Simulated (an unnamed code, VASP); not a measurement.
# Cross-check of InTe between VASP and the unnamed code

Wanted: the spread between two codes on one cell, functional and k mesh. The cell is taken from a series of runs on this material, whose earlier steps may have relaxed, scaled, displaced or heated it; both programs get it as it stands.

Calculated with the unnamed code; plane waves, with VASP 6.6.1 beside it; PBE.

## (1) Starting point

The cell holds 4 atoms: 2 In and 2 Te. Its edges and angles: a = 4.383 Å, b = 4.285 Å, c = 34.500 Å, α = 90.0°, β = 90.0°, γ = 120.8°. Vacuum lies along c.

## (2) the unnamed code: zone-centre phonons, PBE

The unnamed code runs on its PAW soft_1 files.

Second derivatives magnify differences that forces hide, and they need a tight electronic threshold.

File input.yaml:

```yaml
crystal:
  lattice:
    - [4.383239342, 0.0, 0.0]
    - [-2.191619671, 3.6821167225, 0.0]
    - [0.0, 0.0, 34.500008]
  atoms:
    - { symbol: In, position: [0.3314103358, 0.6628206716, 0.3596773095] }
    - { symbol: In, position: [0.3314103358, 0.6628206716, 0.278003702] }
    - { symbol: Te, position: [0.6685896642, 0.3371793284, 0.4007754497] }
    - { symbol: Te, position: [0.6685896642, 0.3371793284, 0.2369055618] }
  periodic: [true, true, false]
kpoints:
  mp_grid: { grid: [9, 9, 1] }
hamiltonian:
  xc: pbe
  pseudopotentials: { kind: paw, paw: { folder: soft_1 } }
scf:
  occupations: { method: fixed }
output:
  eigenvalues: true
phonons:
  method: dfpt
```

Run with:

```bash
dft run input.yaml --threads 4 --pin off --max-ram 16384MiB --backend cpu --events-out ev --progress --plain --runs-dir out
```

Numbers of over 12 decimals in the logs are rounded to 6 here.

The log of the run:

```text
Warning: crystal.symmetry: narrowed to the stabiliser of the run's FFT grids — unitary ops 4 → 2. A phonons.method: dfpt run fills in the rows of the dynamical matrix that it does not solve by its symmetry operations, which is exact only for operations that map its FFT grids onto themselves: filled in by any other, the frequencies could depend on the order in which like atoms are typed, or, by more than the grids' own error, on where the crystal sits among the grids' points. Excluded: 2 operations. The run can therefore solve more perturbations, solve them on more k-points, or both, and cost more. [rest of the remark cut]
Engine: dft, x86_64-unknown-linux-gnu
Pseudopotentials: kind: paw
Pseudopotential: In, paw, valence charge 13, recommended cutoff 420 eV (normal), soft_1/In.paw
Pseudopotential: Te, paw, valence charge 16, recommended cutoff 420 eV (normal), soft_1/Te.paw
Functional definition: PBE
  parameter kappa = 0.804
  parameter beta = 0.066725
  exchange = pbe_x(kappa = kappa, mu = beta*pi^2/3)
  correlation = pbe_c(beta = beta)
Crystal: 4 atoms, lattice volume = 556.816 Å³
Basis set: ecut = 420 eV, 10881 PW (Γ), exchange–correlation on 60×60×480 points (8 copies of the dense FFT grid, shifted against one another)
Bands: 35, of which v1, the nominal top of the filled ones, is band 29 counted from 1 (28 counted from 0)
Symmetry: 4 space group operations
k-points: 25 of 81 (irreducible under 2 space group operations, time reversal used)
Non-local potential: In, projectors of the file, l = 0: 2, l = 1: 2, l = 2: 2, l = 3: 1
Non-local potential: Te, projectors of the file, l = 0: 2, l = 1: 2, l = 2: 2, l = 3: 1
PAW form: soft (Blöchl's): semilocal exchange-correlation on the pseudo side does not see the compensation charge
PAW one-centre angular grid: In, 590 points (default); XC on 64 Gauss nodes
PAW one-centre angular grid: Te, 590 points (default); XC on 64 Gauss nodes
Initial density: superposition of atomic densities (neutral atoms: chi_scale 0, normalization atom)
Initial wavefunctions: pseudopotential atomic-orbital guess
Functional: x = pbe(κ = 0.804, μ = 0.219515), c = pbe(β = 0.066725)
iter 1 solved again at ethr=1.58e-3 eV; its pass at ethr=3.10e-3 eV (dr2=9.18e-1 eV) is discarded
SCF iter   1: F=—  HF=-25157.449800 eV  |F-HF|=—  |Δ(HF+E_count)|=         —  Δρ=1.04e-2  dr2=9.18e-1  ethr=1.58e-3  ⟨swp⟩=1.5  Hψ=4755  notcnv=0  defer=96
preconditioner: auto → Resta (q_TF=auto, 1.871 Å⁻¹)  ε∞=1.6  [insulator: Δε(μ)=1.612 eV  Ē_g=12.886 eV  n_scr=74 (ndim 8)  ℏωp=9.7 eV  f_vac=0.716  ε∞_Penn≈1.6  vacuum switching on, ρ_ref=1.2e-2 e/Å³]
SCF iter   2: F=—  HF=-25157.304563 eV  |F-HF|=—  |Δ(HF+E_count)|=   1.45e-1  Δρ=5.75e-3  dr2=3.05e-1  ethr=1.58e-3  ⟨swp⟩=4.3  Hψ=1594  notcnv=0  defer=100
SCF iter   3: F=—  HF=-25157.310953 eV  |F-HF|=—  |Δ(HF+E_count)|=   6.39e-3  Δρ=3.17e-3  dr2=2.39e-1  ethr=5.26e-4  ⟨swp⟩=4.0  Hψ=1793  notcnv=0  defer=100
SCF iter   4: F=—  HF=-25157.276139 eV  |F-HF|=—  |Δ(HF+E_count)|=   3.48e-2  Δρ=9.62e-4  dr2=4.15e-3  ethr=4.11e-4  ⟨swp⟩=3.0  Hψ=1090  notcnv=0  defer=100
SCF iter   5: F=—  HF=-25157.278504 eV  |F-HF|=—  |Δ(HF+E_count)|=   2.36e-3  Δρ=3.53e-4  dr2=8.33e-4  ethr=7.16e-6  ⟨swp⟩=3.3  Hψ=2071  notcnv=0  defer=100
SCF iter   6: F=—  HF=-25157.278429 eV  |F-HF|=—  |Δ(HF+E_count)|=   7.50e-5  Δρ=1.59e-4  dr2=9.67e-5  ethr=1.44e-6  ⟨swp⟩=2.2  Hψ=1384  notcnv=0  defer=100
SCF iter   7: F=—  HF=-25157.278484 eV  |F-HF|=—  |Δ(HF+E_count)|=   5.54e-5  Δρ=4.35e-5  dr2=1.87e-5  ethr=1.67e-7  ⟨swp⟩=3.4  Hψ=1915  notcnv=0  defer=100
SCF iter   8: F=—  HF=-25157.278485 eV  |F-HF|=—  |Δ(HF+E_count)|=   3.39e-7  Δρ=1.64e-5  dr2=2.63e-6  ethr=3.23e-8  ⟨swp⟩=3.2  Hψ=1795  notcnv=0  defer=100
SCF iter   9: F=—  HF=-25157.278578 eV  |F-HF|=—  |Δ(HF+E_count)|=   9.34e-5  Δρ=2.97e-6  dr2=4.64e-8  ethr=4.53e-9  ⟨swp⟩=2.9  Hψ=1641  notcnv=0  defer=100
SCF iter  10: F=—  HF=-25157.278578 eV  |F-HF|=—  |Δ(HF+E_count)|=   7.14e-9  Δρ=9.71e-7  dr2=7.19e-9  ethr=8.00e-11  ⟨swp⟩=3.0  Hψ=1867  notcnv=0  defer=100
SCF iter  11: F=-25157.278578 eV  HF=-25157.278578 eV  |F-HF|=1.67e-10  |Δ(HF+E_count)|=  8.88e-10  Δρ=1.07e-7  dr2=6.58e-11  ethr=1.00e-12  ⟨swp⟩=28.0  Hψ=10144  notcnv=0
SCF 1 converged in 11 iterations: F = -25157.278578 eV  dr2 = 6.58e-11
  greatest PAW one-centre occupation: 0.998 electrons in one spin orbital (limit 2), on the Te atom at site 3 (counted from 0), in its partial waves of l = 2
DFPT response loops at Γ: preconditioner auto → none (the input reference at scf.mixing.eps_inf says where Resta's filter doesn't serve); β = 0.50; Broyden in place of MSR1
SCF converged after 11 iterations
Free energy (F): -25157.278578 eV
Harris-Foulkes:  -25157.278578 eV  (|F-HF|=1.67e-10)
Internal energy: -25157.278578 eV  (E = F + TS)
E sigma→0 (E₀):  -25157.278578 eV
Fermi energy:    -5.469225 eV
--- Per-component energies (eV) ---
  E_band       = -1384.491268
  E_kinetic    = 779.087009
  E_local      = -117810.516224  (includes V_loc(G=0)·N_el)
  E_nonlocal   = 786.275944
  E_hartree    = 58294.545626
  E_xc         = -529.034470
  E_vxc        = -380.101399  (∫ρ·V_xc dr)
  E_paw        = -17762.074295  (= ΣΔE_a)
  E_vpaw       = -1348.329179  (= ΣTr[D̂ρ^β])
  E_aug_tail   = 0.000488  (compensation charges beyond the density's cutoff)
  E_ewald      = 51084.437344
  E_smearing   = -0.000000  (= −TS)
  E_closure    = -0.000000  (closes the sum)
  Σ components = -25157.278578   (vs F -25157.278578, Δ=0.00e0)
--- Band table (eV; the first three rows and the last of 25) ---
  k-point 0: bands = [... 25 lower, -5.6774, -5.6115, -5.5232, -5.5073, -3.8666, -2.9853, -1.5605 (-1.5605°), -1.4125 (-1.4125°), ... 2 higher]
  k-point 1: bands = [... 25 lower, -6.1949, -5.9642, -5.8346, -5.4692, -3.3457, -2.5701, -1.6887 (-1.6887°), -1.3976 (-1.3976°), ... 2 higher]
  k-point 2: bands = [... 25 lower, -6.9302, -6.3466, -6.1800, -5.5459, -3.1545, -3.0186, -1.1985 (-1.1985°), -1.1662 (-1.1661°), ... 2 higher]
  k-point 24: bands = [... 25 lower, -7.5230, -7.2369, -6.8284, -6.0262, -2.9432, -2.6004, -1.8522, -0.5834, ... 2 higher]
  ° read free of the cell's end (the report's vacuum.weakly_bound_levels)
--- Phonons (Γ-DFPT): 12 representative perturbations + reference, on 25 of 81 k-points (Σ response iterations 48) ---
  ASR residual: 1.401e-4 → 0.000e0 eV/Å²; symmetrization residual: 5.956e-5 eV/Å²
  The last average, over the group as it would stand without the narrowing to the FFT grids, took up to 1.309e-5 eV/Å² of the zone centre's force constants
  ASR residual per site (eV/Å²): 5.20e-5 6.57e-5 1.36e-4 1.40e-4
  Γ frequencies (cm⁻¹): 0.00 0.00 0.00 30.90 31.57 80.90 132.52 133.48 137.04 137.56 157.71 198.17
  non-analytic LO–TO correction: not included (Born effective charges unavailable; polar crystals: no LO–TO splitting at Γ)
```

The job ended after 2.1 min (4 threads of Intel Xeon Platinum 8488C (Sapphire Rapids), shared host; peak memory 2.2 GiB).

Reading the cycles: dr2 is the Hartree energy of the density residual (eV), the measure of convergence; HF is the Harris–Foulkes estimate of the energy, which meets the free energy F at convergence.

## (3) VASP: zone-centre phonons, PBE

The same cell, functional and mesh now go to VASP, with its own data sets.

Lines of VASP's logs that name or quote its potential files are left out.

File INCAR:

```
SYSTEM = InTe
PREC = Accurate
ENCUT = 500
EDIFF = 1E-08
NELM = 120
ISMEAR = 0
SIGMA = 0.01
LREAL = .FALSE.
ALGO = Normal
GGA = PE
NBANDS = 25
LORBIT = 11
LWAVE = .FALSE.
LCHARG = .FALSE.
ISIF = 2
LDIPOL = .TRUE.
IDIPOL = 3
DIPOL = 0.5 0.5 0.319
LVHAR = .TRUE.
IBRION = 8
LASPH = .TRUE.
GGA_COMPAT = .FALSE.
EFERMI = MIDGAP
NELMDL = -8
KPAR = 2
```

File POSCAR:

```
InTe
1.0
    4.3832393420      0.0000000000      0.0000000000
   -2.1916196710      3.6821167225      0.0000000000
    0.0000000000      0.0000000000     34.5000080000
In Te
2 2
Direct
    0.3314103358      0.6628206716      0.3596773095
    0.3314103358      0.6628206716      0.2780037020
    0.6685896642      0.3371793284      0.4007754497
    0.6685896642      0.3371793284      0.2369055618
```

File KPOINTS:

```
Automatic mesh
0
Gamma
9 9 1
0 0 0
```

Potentials, in the order of the species: In_d and Te (PBE family, release 64).

Run with:

```bash
mpirun -np 2 vasp_std
```

The log of the run:

```text
[banner, memory and clock lines left out]
running    2 mpi-ranks, on    1 nodes
 distrk:  each k-point on    1 cores,    2 groups
 distr:  one band on    1 cores,    1 groups

 POSCAR found type information on POSCAR InTe
 POSCAR found :  2 types and       4 ions
 LDA part: xc-table for (Slater+PW92), standard interpolation
 POSCAR, INCAR and KPOINTS ok, starting setup
 FFT: planning ... GRIDC
 FFT: planning ... GRID_SOFT
 FFT: planning ... GRID
 WAVECAR not read
 entering main loop
       N       E                     dE             d eps       ncg     rms          rms(c)
DAV:   1     0.279413311880E+03    0.27941E+03   -0.13913E+04  1410   0.109E+03
DAV:   2     0.128282856926E+02   -0.26659E+03   -0.26273E+03  1514   0.274E+02
DAV:   3    -0.119861759509E+02   -0.24814E+02   -0.24725E+02  1602   0.110E+02
[... 3 lines left out ...]
DAV:   7    -0.129423380839E+02   -0.26430E-04   -0.26430E-04  1912   0.983E-02
DAV:   8    -0.129423393760E+02   -0.12921E-05   -0.12919E-05  1931   0.195E-02    0.732E+00
DAV:   9    -0.127622910697E+02    0.18005E+00   -0.39540E-01  1623   0.776E+00    0.471E+00
DAV:  10    -0.127484639939E+02    0.13827E-01   -0.30151E-01  1857   0.399E+00    0.107E+00
DAV:  11    -0.127431685235E+02    0.52955E-02   -0.27118E-02  1718   0.183E+00    0.729E-01
DAV:  12    -0.127433132951E+02   -0.14477E-03   -0.35512E-03  1668   0.363E-01    0.280E-01
DAV:  13    -0.127435111210E+02   -0.19783E-03   -0.52929E-04  1663   0.148E-01    0.596E-02
DAV:  14    -0.127435873955E+02   -0.76275E-04   -0.15219E-04  1467   0.641E-02    0.358E-02
[...]
DAV:  24    -0.127438753955E+02   -0.43819E-06   -0.20166E-08  1194   0.442E-04    0.933E-05
DAV:  25    -0.127438761403E+02   -0.74474E-06   -0.55487E-09  1009   0.219E-04    0.665E-05
DAV:  26    -0.127438766536E+02   -0.51331E-06   -0.36761E-09  1019   0.202E-04    0.301E-05
DAV:  27    -0.127438769584E+02   -0.30484E-06   -0.19378E-09  1029   0.173E-04    0.278E-05
DAV:  28    -0.127438770025E+02   -0.44130E-07    0.23772E-09  1114   0.819E-05    0.171E-05
DAV:  29    -0.127438770214E+02   -0.18819E-07    0.26029E-09   906   0.510E-05    0.966E-06
DAV:  30    -0.127438770315E+02   -0.10166E-07    0.26308E-09   870   0.367E-05    0.739E-06
DAV:  31    -0.127438770341E+02   -0.25861E-08    0.26654E-09   870   0.353E-05
   1 F= -.12743877E+02 E0= -.12743877E+02  d E =0.000000E+00
 Linear response reoptimize wavefunctions to high precision
DAV:   1    -0.127438770349E+02   -0.81809E-09    0.26698E-09   900   0.189E-05
DAV:   2    -0.127438770349E+02    0.10914E-10    0.26766E-09   751   0.118E-05
DAV:   3    -0.127438770349E+02   -0.25466E-10    0.26602E-09   694   0.827E-06
 Linear response DOF=           6
 Linear response progress:
  Degree of freedom:   1/  6
       N       E                     dE             d eps       ncg     rms          rms(c)
RMM:   1    -0.232070525908E+00   -0.23207E+00   -0.12708E-01  2965   0.414E+00
RMM:   2    -0.234501998720E+00   -0.24315E-02   -0.15047E-02  3407   0.884E-01    0.940E-02
RMM:   3    -0.234538501686E+00   -0.36503E-04   -0.17960E-03  3699   0.285E-01    0.431E-02
RMM:   4    -0.234406084190E+00    0.13242E-03   -0.16977E-04  3839   0.989E-02    0.272E-02
RMM:   5    -0.234379148605E+00    0.26936E-04   -0.27243E-05  3824   0.367E-02    0.529E-03
RMM:   6    -0.234365918810E+00    0.13230E-04   -0.41351E-06  4011   0.142E-02    0.176E-03
RMM:   7    -0.234363947661E+00    0.19711E-05   -0.61371E-07  3976   0.500E-03    0.808E-04
RMM:   8    -0.234361346725E+00    0.26009E-05    0.56646E-08  3921   0.229E-03    0.216E-04
RMM:   9    -0.234361115047E+00    0.23168E-06   -0.16430E-07  4306   0.984E-04    0.182E-04
RMM:  10    -0.234360980662E+00    0.13438E-06   -0.18618E-07  4244   0.498E-04    0.149E-04
RMM:  11    -0.234361068245E+00   -0.87584E-07    0.17353E-07  4066   0.266E-04    0.589E-05
RMM:  12    -0.234361190366E+00   -0.12212E-06   -0.30863E-09  4140   0.156E-04    0.412E-05
[...]
RMM:   7    -0.234058266498E+00    0.28138E-05   -0.35238E-06  2473   0.528E-03    0.107E-03
RMM:   8    -0.234053951843E+00    0.43147E-05   -0.19675E-06  2315   0.233E-03    0.421E-04
RMM:   9    -0.234054863065E+00   -0.91122E-06   -0.98902E-07  2503   0.109E-03    0.275E-04
RMM:  10    -0.234054882483E+00   -0.19418E-07   -0.96771E-07  2737   0.552E-04    0.324E-04
RMM:  11    -0.234054925029E+00   -0.42546E-07   -0.33713E-07  2437   0.285E-04    0.406E-04
RMM:  12    -0.234054817193E+00    0.10784E-06   -0.22457E-07  2572   0.169E-04    0.523E-04
RMM:  13    -0.234054999812E+00   -0.18262E-06   -0.79613E-08  2196   0.131E-04    0.185E-04
RMM:  14    -0.234055648014E+00   -0.64820E-06   -0.58835E-08  2769   0.310E-04    0.190E-03
RMM:  15    -0.234054948578E+00    0.69944E-06   -0.52219E-08  2141   0.178E-04    0.648E-04
RMM:  16    -0.234054655758E+00    0.29282E-06   -0.30130E-08  2294   0.117E-04    0.629E-05
RMM:  17    -0.234054640604E+00    0.15153E-07   -0.15854E-08  2494   0.455E-05    0.110E-05
RMM:  18    -0.234054662049E+00   -0.21445E-07   -0.13225E-08  2339   0.237E-05    0.387E-05
[...]
RMM:   9    -0.245472417867E+00   -0.11652E-04   -0.39730E-06  2444   0.109E-02    0.239E-02
RMM:  10    -0.245424019297E+00    0.48399E-04   -0.14785E-05  2247   0.164E-02    0.183E-02
RMM:  11    -0.245429104497E+00   -0.50852E-05   -0.17964E-06  2357   0.653E-03    0.135E-02
RMM:  12    -0.245448359862E+00   -0.19255E-04   -0.86841E-07  2080   0.499E-03    0.227E-03
RMM:  13    -0.245459652444E+00   -0.11293E-04   -0.29953E-07  2328   0.353E-03    0.551E-03
RMM:  14    -0.245457095740E+00    0.25567E-05    0.98734E-07  2176   0.166E-03    0.303E-03
[...]
RMM:  19    -0.245463897062E+00   -0.37817E-06    0.32452E-09  2429   0.268E-04    0.154E-04
RMM:  20    -0.245463804288E+00    0.92774E-07    0.35501E-08  2191   0.242E-04    0.698E-05
RMM:  21    -0.245463766406E+00    0.37882E-07    0.66258E-08  2475   0.107E-04    0.641E-05
RMM:  22    -0.245463591610E+00    0.17480E-06    0.44627E-08  2235   0.866E-05    0.743E-05
RMM:  23    -0.245463458474E+00    0.13314E-06    0.17030E-08  2294   0.630E-05    0.209E-05
RMM:  24    -0.245463380661E+00    0.77813E-07    0.84366E-09  2453   0.446E-05    0.152E-05
RMM:  25    -0.245463311308E+00    0.69353E-07    0.19833E-08  2458   0.302E-05    0.581E-06
RMM:  26    -0.245463301914E+00    0.93941E-08    0.10979E-08  2394   0.192E-05    0.506E-06
 first order change of Fermi-energy   0.57772E+00
 force on displaced ion       1 direction 3 :  -0.000  -0.096  -6.019
 Linear response progress:
  Degree of freedom:   4/  6
       N       E                     dE             d eps       ncg     rms          rms(c)
RMM:   1    -0.471908101944E-01   -0.47191E-01    0.56338E-02  3944   0.103E+00
RMM:   2    -0.453335370501E-01    0.18573E-02    0.73423E-04  3380   0.412E-01    0.963E-02
RMM:   3    -0.459582838024E-01   -0.62475E-03   -0.12865E-03  3923   0.153E-01    0.431E-02
RMM:   4    -0.460677394805E-01   -0.10946E-03   -0.10722E-04  3826   0.569E-02    0.270E-02
RMM:   5    -0.461297602065E-01   -0.62021E-04   -0.12912E-05  3816   0.222E-02    0.711E-03
RMM:   6    -0.461314178826E-01   -0.16577E-05   -0.19949E-06  3813   0.760E-03    0.340E-03
RMM:   7    -0.461274986974E-01    0.39192E-05   -0.31461E-07  3699   0.328E-03    0.594E-04
RMM:   8    -0.461289346180E-01   -0.14359E-05   -0.58346E-08  3941   0.107E-03    0.620E-04
RMM:   9    -0.461290259431E-01   -0.91325E-07    0.16871E-07  4213   0.374E-04    0.569E-04
RMM:  10    -0.461289411233E-01    0.84820E-07    0.10341E-07  3289   0.304E-04    0.316E-04
RMM:  11    -0.461292198731E-01   -0.27875E-06   -0.22916E-08  3501   0.132E-04    0.504E-05
RMM:  12    -0.461292186202E-01    0.12529E-08   -0.47037E-08  4219   0.520E-05    0.277E-05
 first order change of Fermi-energy  -0.15550E-03
 force on displaced ion       3 direction 1 :  -4.226  -0.003   0.001
 Linear response progress:
  Degree of freedom:   5/  6
       N       E                     dE             d eps       ncg     rms          rms(c)
RMM:   1    -0.467663490502E-01   -0.46766E-01    0.54687E-02  2381   0.102E+00
RMM:   2    -0.449951914861E-01    0.17712E-02    0.65743E-04  2073   0.410E-01    0.951E-02
RMM:   3    -0.456041102854E-01   -0.60892E-03   -0.12782E-03  2378   0.151E-01    0.419E-02
RMM:   4    -0.457095671363E-01   -0.10546E-03   -0.10414E-04  2353   0.553E-02    0.257E-02
RMM:   5    -0.457724973463E-01   -0.62930E-04   -0.14057E-05  2302   0.224E-02    0.657E-03
RMM:   6    -0.457744047310E-01   -0.19074E-05   -0.21681E-06  2325   0.752E-03    0.330E-03
RMM:   7    -0.457704372457E-01    0.39675E-05   -0.35193E-07  2279   0.315E-03    0.488E-04
RMM:   8    -0.457719148923E-01   -0.14776E-05   -0.15457E-08  2444   0.999E-04    0.613E-04
RMM:   9    -0.457720710629E-01   -0.15617E-06    0.42882E-07  2481   0.380E-04    0.477E-04
RMM:  10    -0.457720633650E-01    0.76979E-08    0.14320E-07  2017   0.230E-04    0.886E-05
RMM:  11    -0.457721470380E-01   -0.83673E-07    0.31715E-08  2271   0.969E-05    0.741E-05
RMM:  12    -0.457721474082E-01   -0.37019E-09   -0.95115E-08  2547   0.443E-05    0.481E-05
 first order change of Fermi-energy  -0.80697E-01
 force on displaced ion       3 direction 2 :   0.000  -4.253  -0.122
 Linear response progress:
  Degree of freedom:   6/  6
       N       E                     dE             d eps       ncg     rms          rms(c)
RMM:   1    -0.123560297925E+00   -0.12356E+00   -0.74439E-02  2670   0.495E+00
RMM:   2    -0.802248397309E-01    0.43335E-01   -0.17519E-01  2076   0.281E+00    0.255E-01
RMM:   3    -0.664326305108E-01    0.13792E-01   -0.87115E-03  2045   0.103E+00    0.806E-02
[... 8 lines left out ...]
RMM:  12    -0.664575877082E-01   -0.21852E-05   -0.14116E-06  2256   0.184E-03    0.171E-03
RMM:  13    -0.664718749471E-01   -0.14287E-04   -0.11893E-06  2060   0.220E-03    0.522E-04
RMM:  14    -0.664880944343E-01   -0.16219E-04   -0.15620E-06  2053   0.160E-03    0.938E-04
[...]
RMM:  22    -0.664925011742E-01    0.23722E-06    0.45088E-08  2289   0.138E-04    0.286E-05
RMM:  23    -0.664923161558E-01    0.18502E-06    0.28829E-08  2351   0.472E-05    0.167E-05
RMM:  24    -0.664921733608E-01    0.14279E-06    0.83299E-08  2369   0.330E-05    0.155E-05
RMM:  25    -0.664921152372E-01    0.58124E-07    0.66500E-08  2377   0.252E-05    0.521E-06
RMM:  26    -0.664920942009E-01    0.21036E-07    0.41277E-08  2312   0.144E-05    0.451E-06
RMM:  27    -0.664920780956E-01    0.16105E-07    0.46570E-08  2293   0.130E-05    0.213E-06
RMM:  28    -0.664920668581E-01    0.11238E-07    0.44469E-08  2146   0.119E-05    0.123E-06
RMM:  29    -0.664920667387E-01    0.11939E-09    0.45388E-08  2036   0.107E-05    0.603E-07
 first order change of Fermi-energy  -0.63927E+00
 force on displaced ion       3 direction 3 :  -0.000  -0.135  -7.352
 Linear response finished
```

Hardware: 2 MPI ranks of Intel Xeon Platinum 8488C (Sapphire Rapids), shared host.

## A fault in the set-up: the dipole correction in a response run

The input of VASP's phonon run in step 3 combines linear response (IBRION = 8) with the dipole correction (LDIPOL). VASP doesn't warn of that, but in this version the combination can spoil the modes that move atoms along the normal. The modes show it: a free slab can be moved in any direction at no cost, so three of them must be zero, yet only two lie within 10 cm⁻¹ of zero.

The rerun leaves the dipole correction out. Changes to INCAR:

```diff
-LDIPOL = .TRUE.
-IDIPOL = 3
-DIPOL = 0.5 0.5 0.319
-LVHAR = .TRUE.
-KPAR = 2
+KPAR = 8
```

KPAR shares the k points among the ranks. The runs side by side:

| run | LDIPOL |
| --- | --- |
| first run | on |
| rerun | off |
| finite displacements | on |

The modes in cm⁻¹, with imaginary ones negative and each column sorted, so that a row need not be the same vibration throughout:

| no. | first run | rerun | finite displacements | unnamed code, unchanged |
| --- | --- | --- | --- | --- |
| 1 | -88.1 | -0.7 | -0.4 | 0.0 |
| 2 | -0.4 | -0.4 | -0.2 | 0.0 |
| 3 | -0.2 | -0.2 | -0.1 | 0.0 |
| 4 | 31.8 | 31.9 | 31.5 | 30.9 |
| 5 | 32.3 | 32.3 | 31.9 | 31.6 |
| 6 | 81.1 | 81.0 | 80.9 | 80.9 |
| 7 | 132.9 | 132.9 | 132.7 | 132.5 |
| 8 | 133.8 | 133.9 | 133.8 | 133.5 |
| 9 | 137.4 | 137.4 | 137.3 | 137.0 |
| 10 | 137.9 | 138.0 | 137.9 | 137.6 |
| 11 | 147.6 | 157.8 | 158.0 | 157.7 |
| 12 | 198.2 | 198.4 | 198.4 | 198.2 |

Finite displacements (IBRION = 6) are an independent check, and do work with the dipole correction. Row by row, the rerun and that check differ by at most 0.5 cm⁻¹. Differences are taken before rounding. The first run was on 2 MPI ranks of Intel Xeon Platinum 8488C (Sapphire Rapids), shared host. The new runs used another build of VASP 6.6.1, on 8 MPI ranks of AMD EPYC (Zen 3) in a virtual machine, shared host.

Row by row, the first run and the rerun differ most at no. 1 (-88.1 against -0.7 cm⁻¹) and no. 11 (147.6 against 157.8 cm⁻¹). Row by row, the rerun and the unnamed code differ by at most 1.0 cm⁻¹. These values supersede the first ones. Other numbers and conclusions above still rest on the first settings, and may be off too.

(Continued in part 2 of 2.)

[Lines on the potential files, build, host, timing and source positions are cut from VASP's logs without a mark.]

[Logs are printed without paths, hosts, clocks, repeated set-up lines and the standing remarks that a program may print on its own settings, such as how far it seeks lower states.]

[Hosts, paths, dates, database ids (printed as entryN), source tags and the programs' standing remarks are cut or masked in the printed files.]

[VASP runs that did not converge can be left out without a line of their own.]
